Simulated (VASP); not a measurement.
Runs of VASP 6.6.1 on BiB5. The rows' cells differ; the cell of one of them follows. Symmetry: P6/mmm, No. 191, hexagonal system. The conventional cell has a = 4.739 Å, b = 4.739 Å, c = 3.828 Å, α = 90.00°, β = 90.00°, γ = 120.00°. Around B (site symmetry -6m2) lie 6 B at 2.35 Å. B (site symmetry mmm) has 8 B at 2.35 to 2.37 Å as nearest neighbours. Bi (site symmetry 6/mmm) is surrounded by 18 B at 2.74 to 3.05 Å. The cell was built by a generator and needn't be a form met in nature.

```tsv
task	cell	k mesh	cutoff (eV)	mesh quality	gap on the mesh (eV)	pressure (GPa)	V0 (Å³/atom)
relaxation of cell and atoms	relaxed from: species swapped into the SrPd5 type (P6/mmm, No. 191)	6 × 6 × 4	600	coarse	-	0.1	9.82
single point	species swapped into the SrPd5 type (P6/mmm, No. 191)	6 × 6 × 4	520	coarse	none	-0.1	-
single point	species swapped into the SrPd5 type (P6/mmm, No. 191)	9 × 9 × 12	520	not flagged	none	(a)	-
single point	species swapped into the SrPd5 type (P6/mmm, No. 191)	6 × 6 × 6	520	not flagged	none	0.1	-
relaxation of cell and atoms	relaxed from: species swapped into the SrPd5 type (P6/mmm, No. 191)	9 × 9 × 12	600	not flagged	-	-0.1	9.87
```

Alike in all rows: level PBE; potentials or basis VASP PAW PBE potentials, release 64 (B, Bi_d); no spin polarisation; smearing gaussian 0.1 eV.

Question: Fill in the values left out.

Answer: (a) 0.0.

Caveats: some runs use coarse meshes; spin-orbit coupling is left out, which moves the levels of the heavy elements; the bands computed are all filled at some k points, so no gap is given (some runs); the volume moved by over 15 % at a fixed basis, so the end points are rough (some runs).

A k mesh can miss the band edges, and rows without SOC leave out spin-orbit coupling on Bi.

A gap of «none» marks a metal or a gap under the smearing width.

Wall-clock times with 6 atoms in the input: PBE single point (3 runs), 28 s to 2 min each; PBE cell relaxation (2 runs), 3.7 to 4.2 min each. They ran on one MPI rank of Intel Xeon Platinum 8488C (Sapphire Rapids). Launch command: `mpirun -np 1 vasp_std > vasp.out`. Each time covers all that its run computed. The hosts were shared with other jobs.

Follow-up:

There is a warning in the output of some of the VASP runs behind these results:

```
Your highest band is occupied at some k-points! Unless you are
performing a calculation for an insulator or semiconductor, without
unoccupied bands, you have included TOO FEW BANDS!! Please increase
the parameter NBANDS in file INCAR to ensure that the highest band
is unoccupied at all k-points. It is always recommended to include
a few unoccupied bands to accelerate the convergence of
molecular-dynamics runs (even for insulators or semiconductors),
since the presence of unoccupied bands improves wavefunction
prediction and helps to suppress 'band-crossings'.
```

With so few bands the highest one wasn't always empty. A run without an empty band can't tell whether further states should be occupied, and if they should, its results are off.

Each run in the table below was done again with the change shown and all else as before. The warning no longer appears. No other runs are compared here.

| run | change | quantity | first run | second run |
| --- | --- | --- | --- | --- |
| BiB5, PBE, 6×6×4 mesh | NBANDS default → 27 | relaxed volume per atom (Å³) | 9.82 | 9.84 |
| BiB5, PBE, 9×9×12 mesh | NBANDS default → 27 | relaxed volume per atom (Å³) | 9.87 | 9.87 |

The values in the table hardly move, which could only be known by checking.

All runs used VASP 6.6.1, the later ones in a build with local bug fixes. The second runs took 206 s to 294 s each on one core of an Intel Xeon, on a shared host.
